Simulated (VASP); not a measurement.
# Si3Sn (P4/mmm) in VASP: relaxation of cell and atoms with PBE

Aim: the relaxation of cell and atoms of Si3Sn with PBE.

Program: VASP 6.6.1. These are calculated values, not measurements. Logs are shortened: lines on timing, memory, paths and dates and some standing lists are left out, and cuts for length are marked.

## (1) The cell of the first run

Symmetry: P4/mmm, No. 123, tetragonal system. Conventional cell: a = 3.286 Å, b = 3.286 Å, c = 6.788 Å, α = 90.00°, β = 90.00°, γ = 90.00°. Si (site symmetry 4/mmm) has 12 Si at 2.64 to 3.29 Å and 2 Sn at 3.39 Å within 3.5 Å. Within 3.3 Å of Si (site symmetry 4mm) lie 9 Si at 2.51 to 3.29 Å and 4 Sn at 3.16 Å. Sn (site symmetry 4/mmm) has 10 Si at 3.16 to 3.39 Å and 4 Sn at 3.29 Å within 4.2 Å.

## (2) Relaxation of cell and atoms, PBE

The input, INCAR:

```
PREC = Accurate ; ENCUT = 500
EDIFF = 1E-7 ; ISMEAR = 0
SIGMA = 0.1 ; LREAL = F
LASPH = T ; NELM = 120
ALGO = Normal ; ISIF = 3
LWAVE = F ; LCHARG = F
GGA = PE ; IBRION = 2
NSW = 100 ; EDIFFG = -0.01
GGA_COMPAT = F ; NELMIN = 4
```

The input, KPOINTS:

```
regular mesh
0
Gamma
  14 14 8
```

The input, POSCAR:

```
Si3Sn
1.0
    3.2864441781      0.0000000000      0.0000000000
    0.0000000000      3.2864441781      0.0000000000
    0.0000000000      0.0000000000      6.7875316212
Si Sn
3 1
Direct
    0.0000000000      0.0000000000      0.0000000000
    0.5000000000      0.5000000000      0.1846272640
    0.5000000000      0.5000000000      0.8153727360
    0.0000000000      0.0000000000      0.5000000000
```

Potentials or basis: VASP PAW PBE potentials, release 64 (Si, Sn_d).

Command:

```bash
cat potpaw_PBE.64/Si/POTCAR potpaw_PBE.64/Sn_d/POTCAR > POTCAR
mpirun -np 1 vasp_std > vasp.out
```

OUTCAR:

```text
PREC = Accurate
   ENCUT = 500
   EDIFF = 1E-7
   ISMEAR = 0
   LREAL = F
   LASPH = T
   NELM = 120
   ISIF = 3
   GGA = PE
   IBRION = 2
   NSW = 100
   EDIFFG = -0.01
   NELMIN = 4

 ion  position               nearest neighbor table
   1  0.000  0.000  0.000-   2 2.64   3 2.64   2 2.64   3 2.64   2 2.64   3 2.64   2 2.64   3 2.64
                             4 3.39   4 3.39
   2  0.500  0.500  0.185-   3 2.51   1 2.64   1 2.64   1 2.64   1 2.64   4 3.16   4 3.16   4 3.16
                             4 3.16
   3  0.500  0.500  0.815-   2 2.51   1 2.64   1 2.64   1 2.64   1 2.64   4 3.16   4 3.16   4 3.16
                             4 3.16
   4  0.000  0.000  0.500-   2 3.16   3 3.16   2 3.16   3 3.16   2 3.16   3 3.16   2 3.16   3 3.16
                             1 3.39   1 3.39

  LATTYP: Found a simple tetragonal cell.
 ALAT       =     3.2864441781
 C/A-ratio  =     2.0653117027

  Lattice vectors:

 A1 = (   3.2864441781,   0.0000000000,   0.0000000000)
 A2 = (   0.0000000000,   3.2864441781,   0.0000000000)
 A3 = (   0.0000000000,   0.0000000000,   6.7875316212)

Analysis of symmetry for initial positions (statically):
=====================================================================
 Subroutine PRICEL returns:
 Original cell was already a primitive cell.

 Routine SETGRP: Setting up the symmetry group for a
 simple tetragonal supercell.

 Subroutine GETGRP returns: Found 16 space group operations
 (whereof 16 operations were pure point group operations)
 out of a pool of 16 trial point group operations.

The static configuration has the point symmetry D_4h.

Analysis of symmetry for dynamics (positions and initial velocities):
=====================================================================
 Subroutine PRICEL returns:
 Original cell was already a primitive cell.

 Routine SETGRP: Setting up the symmetry group for a
 simple tetragonal supercell.

 Subroutine GETGRP returns: Found 16 space group operations
 (whereof 16 operations were pure point group operations)
 out of a pool of 16 trial point group operations.

The dynamic configuration has the point symmetry D_4h.

 Subroutine INISYM returns: Found 16 space group operations
 (whereof 16 operations are pure point group operations),
 and found     1 'primitive' translations

----------------------------------------------------------------------------------------

                                     Primitive cell

  volume of cell :      73.3102

  direct lattice vectors                    reciprocal lattice vectors
     3.286444178  0.000000000  0.000000000     0.304280233  0.000000000  0.000000000
     0.000000000  3.286444178  0.000000000     0.000000000  0.304280233  0.000000000
     0.000000000  0.000000000  6.787531621     0.000000000  0.000000000  0.147328964

  length of vectors
     3.286444178  3.286444178  6.787531621     0.304280233  0.304280233  0.147328964

  position of ions in fractional coordinates (direct lattice)
     0.000000000  0.000000000  0.000000000
     0.500000000  0.500000000  0.184627264
     0.500000000  0.500000000  0.815372736
     0.000000000  0.000000000  0.500000000

  ion indices of the primitive-cell ions
   primitive index   ion index
                 1           1
                 2           2
                 3           3
                 4           4

----------------------------------------------------------------------------------------

 KPOINTS: regular mesh

Automatic generation of k-mesh.
 Grid dimensions read from file:
 generate k-points for:   14   14    8

 Generating k-lattice:

  Cartesian coordinates                     Fractional coordinates (reciprocal lattice)
     0.021734302  0.000000000  0.000000000     0.071428571  0.000000000  0.000000000
     0.000000000  0.021734302  0.000000000     0.000000000  0.071428571  0.000000000
     0.000000000  0.000000000  0.018416120     0.000000000  0.000000000  0.125000000

  Length of vectors
     0.021734302  0.021734302  0.018416120

  Shift w.r.t. Gamma in fractional coordinates (k-lattice)
     0.000000000  0.000000000  0.000000000

 Subroutine IBZKPT returns following result:
 ===========================================

 Found    180 irreducible k-points:

 Following reciprocal coordinates:
            Coordinates               Weight
  0.000000  0.000000  0.000000      1.000000
  0.071429  0.000000  0.000000      4.000000
  0.142857  0.000000  0.000000      4.000000
  0.214286  0.000000  0.000000      4.000000
  0.285714  0.000000  0.000000      4.000000
  0.357143  0.000000  0.000000      4.000000
[... 16 lines left out ...]
  0.285714  0.214286  0.000000      8.000000
  0.357143  0.214286  0.000000      8.000000
 [... further k-points ...]
   k-points           NKPTS =    180   k-points in BZ     NKDIM =    180   number of bands    NBANDS=     17
   number of dos      NEDOS =    301   number of ions     NIONS =      4
   total plane-waves  NPLWV =  28800
   dimension x,y,z NGX =    24 NGY =   24 NGZ =   50
   dimension x,y,z NGXF=    48 NGYF=   48 NGZF=  100
   ions per type =               3   1
   NGX,Y,Z   is equivalent  to a cutoff of  12.14, 12.14, 12.25 a.u.
   NGXF,Y,Z  is equivalent  to a cutoff of  24.28, 24.28, 24.49 a.u.
 SYSTEM =  unknown system
   PREC   = accura    normal or accurate (medium, high low for compatibility)
   ISTART =      0    job   : 0-new  1-cont  2-samecut
   ICHARG =      2    charge: 1-file 2-atom 10-const
   ISPIN  =      1    spin polarized calculation?
   LNONCOLLINEAR =      F non collinear calculations
   LSORBIT =      F    spin-orbit coupling
   LASPH  =      T    aspherical Exc in radial PAW
   ENCUT  =  500.0 eV  36.75 Ry    6.06 a.u.   5.99  5.99 12.38*2*pi/ulx,y,z
   NELM   =    120;   NELMIN=  4; NELMDL= -5     # of ELM steps
   EDIFF  = 0.1E-06   stopping-criterion for ELM
   LREAL  =      F    real-space projection
   EDIFFG = -.1E-01   stopping-criterion for IOM
   NSW    =    100    number of steps for IOM
   IBRION =      2    ionic relax: 0-MD 1-quasi-New 2-CG
   NFREE  =      1    steps in history (QN), initial steepest desc. (CG)
   ISIF   =      3    stress and relaxation
   ISYM   =      2    0-nonsym 1-usesym 2-fastsym
   POTIM  = 0.5000    time-step for ionic-motion
   TEBEG  =    0.0;   TEEND  =   0.0 temperature during run
   PSTRESS=    0.0 pullay stress
   NELECT =      26.0000    total number of electrons
   NUPDOWN=      -1.0000    fix difference up-down
   EMIN   =  10.00;   EMAX   =-10.00  energy-range for DOS
   EFERMI =   0.00;   METHOD = LEGACY
   ISMEAR =     0;   SIGMA  =   0.10  broadening in eV -4-tet -1-fermi 0-gaus
   EFERMI_NEDOS =   21; number of points for ismear=-14 and -15
   IALGO  =     38    algorithm
   IMIX   =      4    mixing-type and parameters
     AMIX     =   0.40;   BMIX     =  1.00
     AMIX_MAG =   1.60;   BMIX_MAG =  1.00
  volume/ion in A,a.u.               =      18.33       123.68
  Fermi-wavevector in a.u.,A,eV,Ry     =   1.158807  2.189828 18.270365  1.342834
  Thomas-Fermi vector in A             =   2.295406
   LORBIT       =      0    0 simple, 1 ext, 2 COOP (PROOUT), +10 PAW based schemes
   GGA     = PE    functional components
   LHFCALC =     F    Hartree Fock is set to
   AEXX    =    0.0000 exact exchange contribution
   IVDW    =     0    specifies the selected vdW correction
   LEPSILON=     F    determine dielectric tensor
   LRPA    =     F    only Hartree local field effects (RPA)
 conjugate gradient relaxation of ions
 non-spin polarized calculation
 Gauss-broadening in eV      SIGMA  =   0.10
  energy-cutoff  :      500.00
  volume of cell :       73.31
 maximum number of plane-waves:      1896
 NGX is ok and might be reduce to    24
   NGX = 11   NGY = 11   NGZ = 25

--------------------------------------- Ionic step        1  -------------------------------------------

 number of electron      25.9999991 magnetization

 Free energy of the ion-electron system (eV)
  ---------------------------------------------------
  ext. energy  EPLUGINS =         0.00000000
  ---------------------------------------------------
  free energy    TOTEN  =       -18.39670427 eV

  energy without entropy =      -18.38686934  energy(sigma->0) =      -18.39178681

------------------------ aborting loop because EDIFF is reached ----------------------------------------

  FORCE on cell =-STRESS in cart. coord.  units (eV):
  Direction    XX          YY          ZZ          XY          YZ          ZX
  --------------------------------------------------------------------------------------
  -------------------------------------------------------------------------------------
  Total       -0.0420472     -0.0420472     -0.0410932      0.0000000      0.0000000      0.0000000
  in kB       -0.9189323     -0.9189323     -0.8980821      0.0000000      0.0000000      0.0000000
  external PRESSURE =      -0.9119822 kB  Pullay stress =       0.0000000 kB

 VOLUME and BASIS-vectors are now :
 -----------------------------------------------------------------------------
  energy-cutoff  :      500.00
  volume of cell :       73.31
      direct lattice vectors                 reciprocal lattice vectors
     3.286444178  0.000000000  0.000000000     0.304280233  0.000000000  0.000000000
     0.000000000  3.286444178  0.000000000     0.000000000  0.304280233  0.000000000
     0.000000000  0.000000000  6.787531621     0.000000000  0.000000000  0.147328964
[... 115 lines left out ...]
 POSITION                                       TOTAL-FORCE (eV/Angst)
 -----------------------------------------------------------------------------------
      0.00000      0.00000      0.00000         0.000000      0.000000      0.000000
      1.64067      1.64067      1.26073        -0.000000     -0.000000      0.007596
      1.64067      1.64067      5.51648         0.000000     -0.000000     -0.007596
     -0.00000      0.00000      3.38861        -0.000000      0.000000      0.000000
 -----------------------------------------------------------------------------------
    total drift:                                0.000000      0.000000      0.000000

  FREE ENERGIE OF THE ION-ELECTRON SYSTEM (eV)
  ---------------------------------------------------
  free  energy   TOTEN  =       -18.3974175910 eV

  energy  without entropy=      -18.3882273740  energy(sigma->0) =      -18.39282248

--------------------------------------- Ionic step        5  -------------------------------------------

 number of electron      25.9999992 magnetization

 Free energy of the ion-electron system (eV)
  ---------------------------------------------------
  ext. energy  EPLUGINS =         0.00000000
  ---------------------------------------------------
  free energy    TOTEN  =       -18.39742399 eV

  energy without entropy =      -18.38833422  energy(sigma->0) =      -18.39287911

 E-fermi :   8.9178     XC(G=0): -10.7478

 val. band max:        8.9177965031   @ k =   0.3571   0.3571   0.3750
 cond. band min:       8.9197952115   @ k =   0.2857   0.2143   0.0000
 fundamental gap:      0.0019987084
 Fermi energy:         8.9178280042

 k-point     1 :       0.0000    0.0000    0.0000
  band No.  band energies     occupation
      1     -12.8367      2.00000
      2     -12.7599      2.00000
      3     -12.6729      2.00000
      4     -12.6729      2.00000
      5     -12.6285      2.00000
      6      -4.4982      2.00000
[... 9 lines left out ...]
     16      11.6725      0.00000
     17      12.6146      0.00000
[... 441 lines left out ...]
 k-point    24 :       0.3571    0.2143    0.0000
  band No.  band energies     occupation
      1     -12.7272      2.00000
      2     -12.7187      2.00000
      3     -12.7019      2.00000
      4     -12.6940      2.00000
      5     -12.6501      2.00000
      6      -2.1838      2.00000
[... 9 lines left out ...]
     16      10.8347      0.00000
     17      11.9466      0.00000

 [... further k-points ...]

------------------------ aborting loop because EDIFF is reached ----------------------------------------

  FORCE on cell =-STRESS in cart. coord.  units (eV):
  Direction    XX          YY          ZZ          XY          YZ          ZX
  --------------------------------------------------------------------------------------
  -------------------------------------------------------------------------------------
  Total       -0.0222875     -0.0222875     -0.0244813      0.0000000      0.0000000      0.0000000
  in kB       -0.4887111     -0.4887111     -0.5368159      0.0000000      0.0000000      0.0000000
  external PRESSURE =      -0.5047460 kB  Pullay stress =       0.0000000 kB

 VOLUME and BASIS-vectors are now :
 -----------------------------------------------------------------------------
  energy-cutoff  :      500.00
  volume of cell :       73.07
      direct lattice vectors                 reciprocal lattice vectors
     3.282421000  0.000000000 -0.000000000     0.304653181  0.000000000  0.000000000
     0.000000000  3.282421000  0.000000000     0.000000000  0.304653181  0.000000000
    -0.000000000  0.000000000  6.781594058     0.000000000  0.000000000  0.147457956

 POSITION                                       TOTAL-FORCE (eV/Angst)
 -----------------------------------------------------------------------------------
      0.00000      0.00000      0.00000        -0.000000     -0.000000      0.000000
      1.64121      1.64121      1.26239         0.000000      0.000000     -0.005667
      1.64121      1.64121      5.51920        -0.000000      0.000000      0.005667
     -0.00000      0.00000      3.39080        -0.000000     -0.000000      0.000000
 -----------------------------------------------------------------------------------
    total drift:                               -0.000000      0.000000      0.000000

  FREE ENERGIE OF THE ION-ELECTRON SYSTEM (eV)
  ---------------------------------------------------
  free  energy   TOTEN  =       -18.3974239896 eV

  energy  without entropy=      -18.3883342235  energy(sigma->0) =      -18.39287911

 reached required accuracy - stopping structural energy minimisation
```

Run time: 9.1 min. Hardware: 1 thread of Oxide Virtual Turin-like, shared host; peak memory 0.3 GiB.

Results:

* Free energy: -18.3974 eV
* Relaxed volume: 18.27 Å³/atom
* Relaxed cell: a = 3.282 Å, b = 3.282 Å, c = 6.782 Å, α = 90.00°, β = 90.00°, γ = 90.00°
* Space group after relaxing (to 0.1 Å): P4/mmm (No. 123)
* Energy gained by relaxing: 0.2 meV/atom
* Ionic steps: 5
* Pressure after relaxing: -0.1 GPa
* Largest force after relaxing: 0.006 eV/Å

Forces in eV/Å, atoms in the order of the input:
```
Si   0.000  0.000  0.000
Si   0.000  0.000 -0.006
Si   0.000  0.000  0.006
Sn   0.000  0.000  0.000
```

Step by step:
| step | energy change (eV) | largest force (eV/Å) | pressure (GPa) | volume (Å³) |
| --- | --- | --- | --- | --- |
| 1 | 0.0000 | 0.0641 | -0.09 | 73.31 |
| 2 | -0.0004 | 0.0464 | -0.04 | 73.20 |
| 3 | -0.0007 | 0.0062 | 0.10 | 72.89 |
| 4 | -0.0007 | 0.0076 | 0.06 | 72.97 |
| 5 | -0.0007 | 0.0057 | -0.05 | 73.07 |

Final structure:
```
Si Sn
1.0
     3.28242    0.00000    0.00000
     0.00000    3.28242    0.00000
     0.00000    0.00000    6.78159
Si Sn
3 1
Cartesian
  0.0000 0.0000 0.0000
  1.6412 1.6412 1.2624
  1.6412 1.6412 5.5192
  0.0000 0.0000 3.3908
```

Levels at points of the mesh, in eV from the Fermi level:
```
           k point  band 11  band 12  band 13  band 14  band 15  band 16
(0.00, 0.00, 0.00)    -0.68    -0.48     0.42     2.37     2.75     2.75
(0.50, 0.00, 0.00)    -5.37     1.55     2.06     2.57     2.67     3.07
(0.50, 0.50, 0.00)    -3.85    -2.08    -2.08    -2.08    -2.05    -2.05
(0.00, 0.00, 0.50)    -1.16    -0.01     1.64     1.64     2.28     2.44
(0.50, 0.00, 0.50)    -2.31    -1.91    -1.33     1.58     2.17     3.92
(0.50, 0.50, 0.50)    -4.59    -3.75    -3.75    -0.58     0.43     0.96
```

Caveat: the highest band isn't always empty, so the run may have too few bands; spin-orbit coupling is left out, which moves the levels of the heavy elements.

A closer look at the VASP input:

The output of the VASP run above holds a warning:

```
Your highest band is occupied at some k-points! Unless you are
performing a calculation for an insulator or semiconductor, without
unoccupied bands, you have included TOO FEW BANDS!! Please increase
the parameter NBANDS in file INCAR to ensure that the highest band
is unoccupied at all k-points. It is always recommended to include
a few unoccupied bands to accelerate the convergence of
molecular-dynamics runs (even for insulators or semiconductors),
since the presence of unoccupied bands improves wavefunction
prediction and helps to suppress 'band-crossings'.
```

With 17 bands the highest one wasn't always empty. A run without an empty band can't tell whether further states should be occupied, and if they should, its results are off.

So the calculation was run again with this line in the INCAR, all else as before:

```
NBANDS = 24
```

The warning no longer appears.

|  | first run | second run |
| --- | --- | --- |
| energy per atom, σ → 0 (eV) | -4.5982 | -4.5982 |
| relaxed volume per atom (Å³) | 18.27 | 18.24 |
| relaxed length of the first cell vector (Å) | 3.282 | 3.281 |
| relaxed length of the third cell vector (Å) | 6.782 | 6.777 |

Here the values hardly move, which could only be known by checking.

Both runs used VASP 6.6.1, the later one in a build with local bug fixes. The second took 5.5 min on one core of an Intel Xeon Platinum 8375C, on a shared host.
